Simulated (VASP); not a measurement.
Input of a VASP 6.6.1 run:

File INCAR:

```
ALGO = Normal ; EDIFF = 1E-7
EDIFFG = -0.01 ; ENCUT = 600
GGA = PE ; IBRION = 2
ISIF = 3 ; ISMEAR = 0
LASPH = True ; LCHARG = False
LREAL = False ; LWAVE = False
NELM = 100 ; NSW = 100
PREC = Accurate ; SIGMA = 0.1
```

Contents of KPOINTS:

```
k-points
0
Gamma
  18 18 4
```

Contents of POSCAR:

```
Si5F
1.0
    2.6686075624      0.0000000000      0.0000000000
   -1.3343037812      2.3110819418      0.0000000000
    0.0000000000      0.0000000000     13.2949399516
Si F
5 1
Direct
    0.6666666667      0.3333333333      0.8535489117
    0.3333333333      0.6666666667      0.6760320096
    0.6666666667      0.3333333333      0.5000000000
    0.3333333333      0.6666666667      0.3239679904
    0.6666666667      0.3333333333      0.1464510883
    0.3333333333      0.6666666667      0.0000000000
```

Potentials or basis: VASP PAW PBE potentials, release 64 (Si, F).

Run with:

```console
$ cat potpaw_PBE.64/Si/POTCAR potpaw_PBE.64/F/POTCAR > POTCAR
$ mpirun -np 1 vasp_std > vasp.out
```

Problem. What does it give for the relaxed cell?

Solution. a = 2.681 Å, b = 2.681 Å, c = 13.116 Å, α = 90.00°, β = 90.00°, γ = 120.00°.

Problem. Predict the space group after relaxing (to 0.1 Å).

Solution. P-6m2 (No. 187).

Problem. Estimate the relaxed volume.

Solution. 13.60 Å³/atom.

The path:
```tsv
step	energy change (eV)	largest force (eV/Å)	pressure (GPa)	volume (Å³)
1	0.0000	0.0694	-0.31	81.99
2	-0.0040	0.0841	0.04	81.68
3	-0.0052	0.1234	0.36	81.40
4	-0.0074	0.0801	0.05	81.66
5	-0.0081	0.0407	-0.25	81.90
6	-0.0088	0.0135	-0.03	81.63
7	-0.0088	0.0130	0.01	81.58
8	-0.0088	0.0102	0.01	81.59
9	-0.0089	0.0055	-0.02	81.63
```

Caveat: the highest band isn't always empty, so the run may have too few bands.

The PBE cell relaxation behind this (6 atoms in its input) took 12 min of wall time on one MPI rank of AMD EPYC 9R45 (Zen 5). The host was shared with other jobs.

A second look at the settings:

There is a warning in the output of the VASP run above:

```
Your highest band is occupied at some k-points! Unless you are
performing a calculation for an insulator or semiconductor, without
unoccupied bands, you have included TOO FEW BANDS!! Please increase
the parameter NBANDS in file INCAR to ensure that the highest band
is unoccupied at all k-points. It is always recommended to include
a few unoccupied bands to accelerate the convergence of
molecular-dynamics runs (even for insulators or semiconductors),
since the presence of unoccupied bands improves wavefunction
prediction and helps to suppress 'band-crossings'.
```

With 17 bands the highest one wasn't always empty. A run without an empty band can't tell whether further states should be occupied, and if they should, its results are off.

So the calculation was run again with this line in the INCAR, and nothing else changed:

```
NBANDS = 24
```

The warning no longer appears.

|  | first run | second run |
| --- | --- | --- |
| energy per atom, σ → 0 (eV) | -4.7096 | -4.7128 |
| relaxed volume per atom (Å³) | 13.60 | 13.65 |
| relaxed length of the first cell vector (Å) | 2.681 | 2.675 |
| relaxed length of the third cell vector (Å) | 13.116 | 13.213 |

With the change the energy per atom falls by 0.0032 eV. As far as this setting goes, the second run's values are the better ones. The other settings and the input cell are as before, and weren't tested.

Both runs used VASP 6.6.1, the later one in a build with local bug fixes that don't change this comparison. The second took 13 min on one core of an Intel Xeon 6975P-C, on a shared host.
